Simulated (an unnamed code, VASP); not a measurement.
## CuI (Marshite) in two plane-wave programs

Wanted: the spread between two codes on one cell, functional and k mesh. The cell is taken from a series of runs on this material, whose earlier steps may have relaxed or scaled it; both programs get it as it stands.

Main program and level: unnamed code; plane waves, with VASP 6.6.1 beside it; zone-centre phonons at LDA.

## (1) Set-up

It takes space group F-43m (No. 216, cubic). The conventional cell has a = 5.862 Å, b = 5.862 Å, c = 5.862 Å, α = 90.00°, β = 90.00°, γ = 90.00°. Nearest to I lie 4 Cu at 2.54 Å. Nearest to Cu lie 4 I at 2.54 Å. Farther neighbours and most contacts between anions are not listed.

## (2) VASP: zone-centre phonons, LDA

Second derivatives magnify differences that forces hide, and they need a tight electronic threshold.

Lines of VASP's logs that name or quote its potential files are left out.

Contents of INCAR:

```
SYSTEM = CuI
PREC = Accurate
ENCUT = 400
EDIFF = 1E-08
NELM = 100
ISMEAR = 0
SIGMA = 0.01
LREAL = .FALSE.
ALGO = Normal
GGA = CA
NBANDS = 15
LASPH = .TRUE.
LORBIT = 11
LWAVE = .FALSE.
LCHARG = .FALSE.
KPAR = 2
ISIF = 2
IBRION = 8
LEPSILON = .TRUE.
```

Contents of POSCAR:

```
CuI
1.0
    0.0000000000      2.9309762125      2.9309762125
    2.9309762125      0.0000000000      2.9309762125
    2.9309762125      2.9309762125      0.0000000000
I Cu
1 1
Direct
    0.0000000000      0.0000000000      0.0000000000
    0.7500000000      0.7500000000      0.7500000000
```

Contents of KPOINTS:

```
Automatic mesh
0
Gamma
6 6 6
0 0 0
```

The projector-augmented-wave data sets are I and Cu (LDA family, release 64).

On the command line:

```bash
$ mpirun -np 2 vasp_std
```

Numbers of over 12 decimals in the logs are rounded to 6 here.

Log:

```text
[banner, memory and clock lines left out]
running    2 mpi-ranks, on    1 nodes
 distrk:  each k-point on    1 cores,    2 groups
 distr:  one band on    1 cores,    1 groups

 POSCAR found type information on POSCAR I Cu
 POSCAR found :  2 types and       2 ions
 LDA part: xc-table for (Slater(with rela. corr.)+CA(PZ))
 , standard interpolation
 POSCAR, INCAR and KPOINTS ok, starting setup
 FFT: planning ... GRIDC
 FFT: planning ... GRID_SOFT
 FFT: planning ... GRID
 WAVECAR not read
 entering main loop
       N       E                     dE             d eps       ncg     rms          rms(c)
DAV:   1     0.904468236569E+02    0.90447E+02   -0.65138E+03   480   0.109E+03
DAV:   2    -0.171170037492E+01   -0.92159E+02   -0.85252E+02   508   0.234E+02
DAV:   3    -0.716713990703E+01   -0.54554E+01   -0.53673E+01   620   0.619E+01
DAV:   4    -0.731804345456E+01   -0.15090E+00   -0.15084E+00   558   0.984E+00
DAV:   5    -0.732614568612E+01   -0.81022E-02   -0.81021E-02   751   0.242E+00    0.638E+00
DAV:   6    -0.721863984794E+01    0.10751E+00   -0.40087E+00   501   0.592E+01    0.404E+00
DAV:   7    -0.700147368092E+01    0.21717E+00   -0.96204E-01   543   0.359E+01    0.200E+00
DAV:   8    -0.699823318750E+01    0.32405E-02   -0.53656E-02   774   0.379E+00    0.535E-01
DAV:   9    -0.699418741731E+01    0.40458E-02   -0.11603E-02   613   0.343E+00    0.262E-01
DAV:  10    -0.699422120507E+01   -0.33788E-04   -0.64691E-04   606   0.175E-01    0.185E-01
DAV:  11    -0.699405488937E+01    0.16632E-03   -0.84444E-04   621   0.103E+00    0.402E-02
DAV:  12    -0.699405781807E+01   -0.29287E-05   -0.10226E-04   693   0.126E-01    0.419E-02
DAV:  13    -0.699405704324E+01    0.77483E-06   -0.29101E-06   748   0.119E-02    0.194E-02
DAV:  14    -0.699405600398E+01    0.10393E-05   -0.15046E-06   741   0.339E-02    0.941E-03
DAV:  15    -0.699405583897E+01    0.16501E-06   -0.67520E-07   769   0.209E-02    0.438E-03
DAV:  16    -0.699405582798E+01    0.10987E-07   -0.11275E-07   667   0.104E-02    0.103E-03
DAV:  17    -0.699405582626E+01    0.17183E-08   -0.98968E-09   355   0.221E-03
   1 F= -.69940558E+01 E0= -.69940558E+01  d E =-.702443E-13
 Linear response reoptimize wavefunctions to high precision
DAV:   1    -0.699405582588E+01    0.38744E-09   -0.63570E-09   686   0.134E-03
DAV:   2    -0.699405582593E+01   -0.52069E-10   -0.62609E-10   346   0.179E-04
 Linear response G [H, r] |phi>, progress :
  Direction:   1
       N       E                     dE             d eps       ncg     rms
RMM:   1    -0.631378111886E+02   -0.63138E+02    0.69391E+01   697   0.215E+02
RMM:   2    -0.630402241200E+02    0.97587E-01   -0.10426E+01   742   0.520E+01
RMM:   3    -0.653037311658E+02   -0.22635E+01   -0.79847E+00   843   0.195E+01
RMM:   4    -0.655057783796E+02   -0.20205E+00   -0.80981E-01   862   0.552E+00
RMM:   5    -0.655175560993E+02   -0.11778E-01   -0.42384E-02   839   0.150E+00
RMM:   6    -0.655182259420E+02   -0.66984E-03   -0.45462E-03   874   0.479E-01
RMM:   7    -0.655183386509E+02   -0.11271E-03   -0.39772E-04   856   0.153E-01
RMM:   8    -0.655183635404E+02   -0.24890E-04    0.17178E-04   843   0.386E-02
RMM:   9    -0.655183736931E+02   -0.10153E-04    0.10937E-04   877   0.133E-02
RMM:  10    -0.655183793488E+02   -0.56557E-05    0.56881E-05   845   0.484E-03
RMM:  11    -0.655183797882E+02   -0.43941E-06    0.53784E-05   843   0.286E-03
RMM:  12    -0.655183763445E+02    0.34437E-05    0.88417E-05   748   0.197E-03
RMM:  13    -0.655183801285E+02   -0.37840E-05    0.50612E-05   622   0.176E-03
RMM:  14    -0.655183755820E+02    0.45465E-05    0.96081E-05   541   0.170E-03
RMM:  15    -0.655183800497E+02   -0.44677E-05    0.51404E-05   501   0.170E-03
RMM:  16    -0.655183755783E+02    0.44715E-05    0.96121E-05   481   0.170E-03
 Linear response G [H, r] |phi>, progress :
  Direction:   2
       N       E                     dE             d eps       ncg     rms
RMM:   1    -0.615998487533E+02   -0.61600E+02    0.63700E+01   705   0.216E+02
RMM:   2    -0.646998744968E+02   -0.31000E+01   -0.94340E+00   743   0.502E+01
RMM:   3    -0.669284692454E+02   -0.22286E+01   -0.78308E+00   842   0.192E+01
RMM:   4    -0.671329935962E+02   -0.20452E+00   -0.83885E-01   866   0.550E+00
RMM:   5    -0.671436962009E+02   -0.10703E-01   -0.38351E-02   850   0.146E+00
RMM:   6    -0.671443897615E+02   -0.69356E-03   -0.50150E-03   871   0.479E-01
RMM:   7    -0.671444972580E+02   -0.10750E-03   -0.54937E-04   859   0.153E-01
RMM:   8    -0.671445229768E+02   -0.25719E-04   -0.51993E-05   853   0.389E-02
RMM:   9    -0.671445260090E+02   -0.30322E-05   -0.41121E-05   870   0.122E-02
RMM:  10    -0.671445370914E+02   -0.11082E-04   -0.14740E-04   846   0.487E-03
RMM:  11    -0.671445281573E+02    0.89341E-05   -0.57574E-05   851   0.239E-03
RMM:  12    -0.671445340128E+02   -0.58555E-05   -0.11585E-04   760   0.195E-03
RMM:  13    -0.671445327694E+02    0.12434E-05   -0.10339E-04   649   0.171E-03
[...]
RMM:   8    -0.114339479699E+01   -0.61811E-06   -0.28850E-06   831   0.786E-03
RMM:   9    -0.114339490837E+01   -0.11138E-06   -0.49199E-07   785   0.268E-03
RMM:  10    -0.114339490485E+01    0.35239E-08   -0.67526E-08   718   0.932E-04
 change of polarisation eV/A/(eV/A) component  2 :     0.905     2.287    -0.333
[...]
RMM:   3    -0.931389514258E+00    0.20016E-01    0.20747E-02  2163   0.157E+00    0.798E-01
RMM:   4    -0.949275047113E+00   -0.17886E-01   -0.32013E-02  2270   0.131E+00    0.148E-01
RMM:   5    -0.954107763751E+00   -0.48327E-02   -0.52548E-03  2317   0.452E-01    0.600E-02
RMM:   6    -0.957130859632E+00   -0.30231E-02   -0.48522E-04  2294   0.166E-01    0.229E-02
RMM:   7    -0.957144563284E+00   -0.13704E-04   -0.56216E-05  2199   0.728E-02    0.194E-02
RMM:   8    -0.957179691525E+00   -0.35128E-04   -0.19225E-05  2229   0.359E-02    0.109E-02
RMM:   9    -0.957298021163E+00   -0.11833E-03   -0.89935E-06  2489   0.145E-02    0.342E-03
RMM:  10    -0.957290597054E+00    0.74241E-05    0.47539E-07  2386   0.454E-03    0.139E-03
RMM:  11    -0.957290112535E+00    0.48452E-06    0.35193E-07  2469   0.167E-03    0.370E-04
RMM:  12    -0.957292638932E+00   -0.25264E-05    0.85385E-08  2411   0.644E-04    0.653E-05
RMM:  13    -0.957292038802E+00    0.60013E-06   -0.40118E-09  2317   0.268E-04    0.616E-05
RMM:  14    -0.957292279632E+00   -0.24083E-06    0.58690E-09  1763   0.141E-04    0.736E-06
 change of polarisation eV/A/(eV/A) component  2 :     0.473     1.835     0.139
 dielectric tensor                  component  2 :     1.698     7.595     0.501
 Linear response to external field, progress :
  Direction:   3
       N       E                     dE             d eps       ncg     rms          rms(c)
RMM:   1    -0.457731480294E+00   -0.45773E+00    0.86233E-02  1949   0.194E+01
RMM:   2    -0.951432301335E+00   -0.49370E+00    0.74921E-02  2173   0.261E+00    0.134E+00
RMM:   3    -0.931266463010E+00    0.20166E-01    0.21969E-02  2157   0.157E+00    0.798E-01
RMM:   4    -0.949299175819E+00   -0.18033E-01   -0.32148E-02  2268   0.131E+00    0.148E-01
RMM:   5    -0.954057671513E+00   -0.47585E-02   -0.52535E-03  2317   0.453E-01    0.613E-02
RMM:   6    -0.957125974361E+00   -0.30683E-02   -0.55058E-04  2301   0.169E-01    0.235E-02
RMM:   7    -0.957149813231E+00   -0.23839E-04   -0.39207E-05  2187   0.749E-02    0.200E-02
RMM:   8    -0.957177351921E+00   -0.27539E-04   -0.22167E-05  2251   0.361E-02    0.109E-02
RMM:   9    -0.957294327627E+00   -0.11698E-03    0.54545E-07  2479   0.142E-02    0.339E-03
RMM:  10    -0.957290785758E+00    0.35419E-05    0.19455E-07  2404   0.470E-03    0.146E-03
RMM:  11    -0.957289639508E+00    0.11463E-05   -0.55442E-07  2450   0.174E-03    0.432E-04
RMM:  12    -0.957292303674E+00   -0.26642E-05    0.45404E-08  2429   0.692E-04    0.649E-05
RMM:  13    -0.957291219817E+00    0.10839E-05   -0.28153E-08  2374   0.289E-04    0.618E-05
RMM:  14    -0.957291502391E+00   -0.28257E-06   -0.39372E-08  1845   0.147E-04    0.119E-05
RMM:  15    -0.957291200839E+00    0.30155E-06   -0.29115E-08  1371   0.973E-05    0.163E-05
RMM:  16    -0.957291206317E+00   -0.54775E-08   -0.37476E-08  1128   0.857E-05    0.211E-06
 change of polarisation eV/A/(eV/A) component  3 :     0.358     0.284     1.835
 dielectric tensor                  component  3 :     1.286     1.020     7.595
 Linear response DOF=           2
 Linear response progress:
  Degree of freedom:   1/  2
       N       E                     dE             d eps       ncg     rms          rms(c)
RMM:   1    -0.759846593258E-01   -0.75985E-01    0.91328E-02  3031   0.239E+00
RMM:   2    -0.771494699066E-01   -0.11648E-02   -0.68355E-03  2165   0.100E+00    0.108E-01
RMM:   3    -0.778353785039E-01   -0.68591E-03   -0.24720E-03  2421   0.339E-01    0.472E-02
RMM:   4    -0.778895050105E-01   -0.54127E-04   -0.22865E-04  2492   0.101E-01    0.469E-02
RMM:   5    -0.779353639865E-01   -0.45859E-04   -0.26692E-05  2366   0.363E-02    0.563E-03
RMM:   6    -0.779223840731E-01    0.12980E-04   -0.27873E-06  2382   0.112E-02    0.163E-03
RMM:   7    -0.779116335974E-01    0.10750E-04   -0.92834E-08  2307   0.499E-03    0.744E-04
RMM:   8    -0.779081552823E-01    0.34783E-05   -0.18189E-07  2230   0.283E-03    0.662E-04
RMM:   9    -0.779070729615E-01    0.10823E-05   -0.44797E-08  2577   0.119E-03    0.581E-04
RMM:  10    -0.779073406766E-01   -0.26772E-06   -0.13686E-08  2473   0.398E-04    0.358E-04
RMM:  11    -0.779070369012E-01    0.30378E-06   -0.18993E-08  2600   0.209E-04    0.123E-04
RMM:  12    -0.779069116444E-01    0.12526E-06    0.76009E-09  2360   0.111E-04    0.808E-05
RMM:  13    -0.779068699671E-01    0.41677E-07    0.87715E-09  2507   0.853E-05    0.949E-06
RMM:  14    -0.779068423332E-01    0.27634E-07    0.57717E-09  2547   0.693E-05    0.538E-06
RMM:  15    -0.779068407215E-01    0.16116E-08    0.77206E-09  2532   0.629E-05    0.262E-06
 first order change of Fermi-energy   0.47815E-03
 force on displaced ion       1 direction 1 :  -3.775  -0.000  -0.000
 Born effective charge ion    1 direction 1 :  -1.143   0.000   0.000
 Linear response progress:
  Degree of freedom:   2/  2
       N       E                     dE             d eps       ncg     rms          rms(c)
RMM:   1    -0.246628634316E+00   -0.24663E+00   -0.12844E-01  1959   0.512E+00
RMM:   2    -0.246665508681E+00   -0.36874E-04   -0.82937E-03  1907   0.108E+00    0.852E-02
RMM:   3    -0.247009177309E+00   -0.34367E-03   -0.10687E-03  2169   0.259E-01    0.516E-02
RMM:   4    -0.247332119070E+00   -0.32294E-03   -0.99317E-05  2280   0.772E-02    0.520E-03
RMM:   5    -0.247320238614E+00    0.11880E-04   -0.60845E-06  2317   0.192E-02    0.401E-03
RMM:   6    -0.247314520508E+00    0.57181E-05   -0.63052E-07  2336   0.729E-03    0.179E-03
RMM:   7    -0.247321214907E+00   -0.66944E-05   -0.19235E-07  2357   0.328E-03    0.111E-03
RMM:   8    -0.247319565808E+00    0.16491E-05   -0.47063E-08  2238   0.129E-03    0.434E-04
RMM:   9    -0.247318873776E+00    0.69203E-06   -0.31287E-08  2273   0.603E-04    0.206E-04
RMM:  10    -0.247318747630E+00    0.12615E-06   -0.34949E-08  2385   0.268E-04    0.301E-05
RMM:  11    -0.247318760758E+00   -0.13127E-07   -0.32128E-08  2365   0.183E-04    0.812E-06
RMM:  12    -0.247318844040E+00   -0.83282E-07   -0.31294E-08  2459   0.137E-04    0.678E-06
RMM:  13    -0.247318828031E+00    0.16009E-07   -0.31043E-08  2389   0.125E-04    0.494E-06
RMM:  14    -0.247318834735E+00   -0.67039E-08   -0.31529E-08  2383   0.120E-04    0.203E-06
 first order change of Fermi-energy  -0.12279E-03
 force on displaced ion       2 direction 1 :  -3.784   0.000   0.000
 Born effective charge ion    2 direction 1 :   1.024   0.000   0.000
 Born effective charges drift removed
 Linear response finished
```

Hardware: 2 MPI ranks of AMD EPYC 7R43 (Zen 3), shared host.

Parts of OUTCAR (step 2):

```text
ion  position               nearest neighbor table
   1  0.000  0.000  0.000-   2 2.54   2 2.54   2 2.54   2 2.54
   2  0.750  0.750  0.750-   1 2.54   1 2.54   1 2.54   1 2.54

  LATTYP: Found a face centered cubic cell.
 ALAT       =     5.8619524250

 Subroutine GETGRP returns: Found 24 space group operations
 (whereof 24 operations were pure point group operations)

The static configuration has the point symmetry T_d .

 Found     16 irreducible k-points:

   k-points           NKPTS =     16   k-points in BZ     NKDIM =     16   number of bands    NBANDS=     15

   dimension x,y,z NGX =    28 NGY =   28 NGZ =   28
   dimension x,y,z NGXF=    56 NGYF=   56 NGZF=   56

   ENCUT  =  400.0 eV  29.40 Ry    5.42 a.u.   6.76  6.76  6.76*2*pi/ulx,y,z

   NELECT =      18.0000    total number of electrons

 k-points in reciprocal lattice and weights: Automatic mesh
   0.00000000  0.00000000  0.00000000       0.005
   0.16666667  0.00000000  0.00000000       0.037
   0.33333333  0.00000000  0.00000000       0.037
   0.50000000  0.00000000  0.00000000       0.019
   0.16666667  0.16666667  0.00000000       0.028
   0.33333333  0.16666667  0.00000000       0.111
   0.50000000  0.16666667  0.00000000       0.111
  -0.33333333  0.16666667  0.00000000       0.111
  -0.16666667  0.16666667  0.00000000       0.056
[...]
-0.33333333  0.33333333  0.16666667       0.111
  -0.33333333  0.50000000  0.16666667       0.056

 average (electrostatic) potential at core
       1 -92.0925       2 -66.0729

  Total       -0.0226111     -0.0226111     -0.0226111      0.0000000      0.0000000      0.0000000
  in kB       -0.7193919     -0.7193919     -0.7193919      0.0000000      0.0000000      0.0000000
  external PRESSURE =      -0.7193919 kB  Pullay stress =       0.0000000 kB

  energy-cutoff  :      400.00
  volume of cell :       50.36
      direct lattice vectors                 reciprocal lattice vectors
     0.000000000  2.930976213  2.930976213    -0.170591627  0.170591627  0.170591627
     2.930976213  0.000000000  2.930976213     0.170591627 -0.170591627  0.170591627
     2.930976213  2.930976213  0.000000000     0.170591627  0.170591627 -0.170591627

 POSITION                                       TOTAL-FORCE (eV/Angst)
 -----------------------------------------------------------------------------------
      0.00000      0.00000      0.00000         0.000000      0.000000     -0.000000
      4.39646      4.39646      4.39646        -0.000000     -0.000000      0.000000
 -----------------------------------------------------------------------------------
    total drift:                                0.000000      0.000000      0.000000

 MACROSCOPIC STATIC DIELECTRIC TENSOR (including local field effects in DFT)
 ------------------------------------------------------
           7.594874    -0.000000    -0.000000
           0.000000     7.594874     0.000000
          -0.000000     0.000000     7.594874
 ------------------------------------------------------

 PIEZOELECTRIC TENSOR (including local field effects)  for field in x, y, z        (C/m^2)
          XX          YY          ZZ          XY          YZ          ZX
  --------------------------------------------------------------------------------
  x    -0.00000     0.00000     0.00000     0.00000    -0.34125    -0.00000
  y     0.00000     0.00000    -0.00000    -0.00000     0.00000    -0.34125
  z    -0.00000    -0.00000    -0.00000    -0.34125    -0.00000     0.00000

 BORN EFFECTIVE CHARGES (including local field effects) (in |e|, cummulative output)
 ---------------------------------------------------------------------------------
 ion    1
    1    -1.08382     0.00000     0.00000
    2     0.00000    -1.08382     0.00000
    3     0.00000     0.00000    -1.08382
 ion    2
    1     1.08382     0.00000     0.00000
    2     0.00000     1.08382     0.00000
    3     0.00000     0.00000     1.08382

 Eigenvectors and eigenvalues of the dynamical matrix
 ----------------------------------------------------

   1 f  =    4.671640 THz    29.352782 2PiTHz  155.829149 cm-1    19.320343 meV
             X         Y         Z           dx          dy          dz
      0.000000  0.000000  0.000000    -0.577190    0.000000    0.000000
      4.396464  4.396464  4.396464     0.816610    0.000000    0.000000

   2 f  =    4.671640 THz    29.352782 2PiTHz  155.829149 cm-1    19.320343 meV
             X         Y         Z           dx          dy          dz
      0.000000  0.000000  0.000000     0.000000    0.577190    0.000000
      4.396464  4.396464  4.396464     0.000000   -0.816610    0.000000

   3 f  =    4.671640 THz    29.352782 2PiTHz  155.829149 cm-1    19.320343 meV
             X         Y         Z           dx          dy          dz
      0.000000  0.000000  0.000000     0.000000    0.000000   -0.577190
      4.396464  4.396464  4.396464     0.000000    0.000000    0.816610

   4 f/i=    0.002545 THz     0.015989 2PiTHz    0.084885 cm-1     0.010524 meV
             X         Y         Z           dx          dy          dz
      0.000000  0.000000  0.000000     0.000000   -0.816610    0.000000
      4.396464  4.396464  4.396464     0.000000   -0.577190    0.000000

   5 f/i=    0.002545 THz     0.015989 2PiTHz    0.084885 cm-1     0.010524 meV
             X         Y         Z           dx          dy          dz
      0.000000  0.000000  0.000000    -0.816610    0.000000    0.000000
      4.396464  4.396464  4.396464    -0.577190    0.000000    0.000000

   6 f/i=    0.002545 THz     0.015989 2PiTHz    0.084885 cm-1     0.010524 meV
             X         Y         Z           dx          dy          dz
      0.000000  0.000000  0.000000     0.000000    0.000000    0.816610
      4.396464  4.396464  4.396464     0.000000    0.000000    0.577190

 MACROSCOPIC STATIC DIELECTRIC TENSOR IONIC CONTRIBUTION
 ------------------------------------------------------
           1.116758     0.000000     0.000000
           0.000000     1.116758     0.000000
           0.000000     0.000000     1.116758
 ------------------------------------------------------

 ELASTIC MODULI CONTR FROM IONIC RELAXATION (kBar)
 Direction    XX          YY          ZZ          XY          YZ          ZX
 --------------------------------------------------------------------------------
 XX          -0.0000     -0.0000      0.0000     -0.0000      0.0000      0.0000
 YY          -0.0000     -0.0000     -0.0000     -0.0000     -0.0000      0.0000
 ZZ           0.0000     -0.0000     -0.0000      0.0000     -0.0000      0.0000
 XY          -0.0000     -0.0000      0.0000   -214.3143      0.0000      0.0000
 YZ           0.0000     -0.0000     -0.0000      0.0000   -214.3143      0.0000
 ZX           0.0000      0.0000      0.0000      0.0000      0.0000   -214.3143
 --------------------------------------------------------------------------------

 PIEZOELECTRIC TENSOR IONIC CONTR  for field in x, y, z        (C/m^2)
          XX          YY          ZZ          XY          YZ          ZX
  --------------------------------------------------------------------------------
  x    -0.00000     0.00000     0.00000     0.00000     0.46034     0.00000
  y    -0.00000    -0.00000    -0.00000     0.00000     0.00000     0.46034
  z     0.00000     0.00000    -0.00000     0.46034     0.00000     0.00000
```

## Rerun: too coarse a k mesh for the dielectric tensor

The dielectric tensor of VASP's phonon run in step 2 comes from a 6×6×6 mesh. It converges far more slowly with the k mesh than the energy does, because the transitions with the least energy weigh most and often lie in a small part of the zone. VASP doesn't warn of that, so only denser meshes can show it.

The rerun has a denser mesh (without the modes, to save time). Changes to INCAR:

```diff
-IBRION = 8
```

KPOINTS:

```
Automatic mesh
0
Gamma
18 18 18
0 0 0
```

VASP rounds the bands to 16 for these ranks. The runs of the test:

| run | k mesh | ε∞ xx | Born charge xx of the first I (e) | Born charge xx of the first Cu (e) |
| --- | --- | --- | --- | --- |
| first run | 6×6×6 | 7.595 | -1.084 | 1.084 |
| the same again | 6×6×6 | 7.595 | -1.084 | 1.084 |
| test | 9×9×9 | 6.865 | -0.970 | 0.970 |
| test | 12×12×12 | 6.751 | -0.958 | 0.958 |
| rerun | 18×18×18 | 6.723 | -0.956 | 0.956 |

The last two rows agree within 0.028 in ε∞ and 0.003 e, so these results are converged in this setting to about that. The first run was on 2 MPI ranks of AMD EPYC 7R43 (Zen 3), shared host. The new runs used another build of VASP 6.6.1, on 16 MPI ranks of AMD EPYC (Zen 4) in a virtual machine, shared host.

ε∞ xx goes from 7.595 to 6.723 (-11.5 %), the Born charge xx of the first I goes from -1.084 to -0.956 e (-11.8 %) and the Born charge xx of the first Cu goes from 1.084 to 0.956 e (-11.8 %). The new values replace the first ones. The other numbers above are still those of the first settings.

(Continued in part 2 of 2.)

[Lines on the potential files, build, host, timing and source positions are cut from VASP's logs without a mark.]

[Logs are printed without paths, hosts, clocks, repeated set-up lines and the standing remarks that a program may print on its own settings, such as how far it seeks lower states.]

[Hosts, paths, dates, database ids (printed as entryN), source tags and the programs' standing remarks are cut or masked in the printed files.]
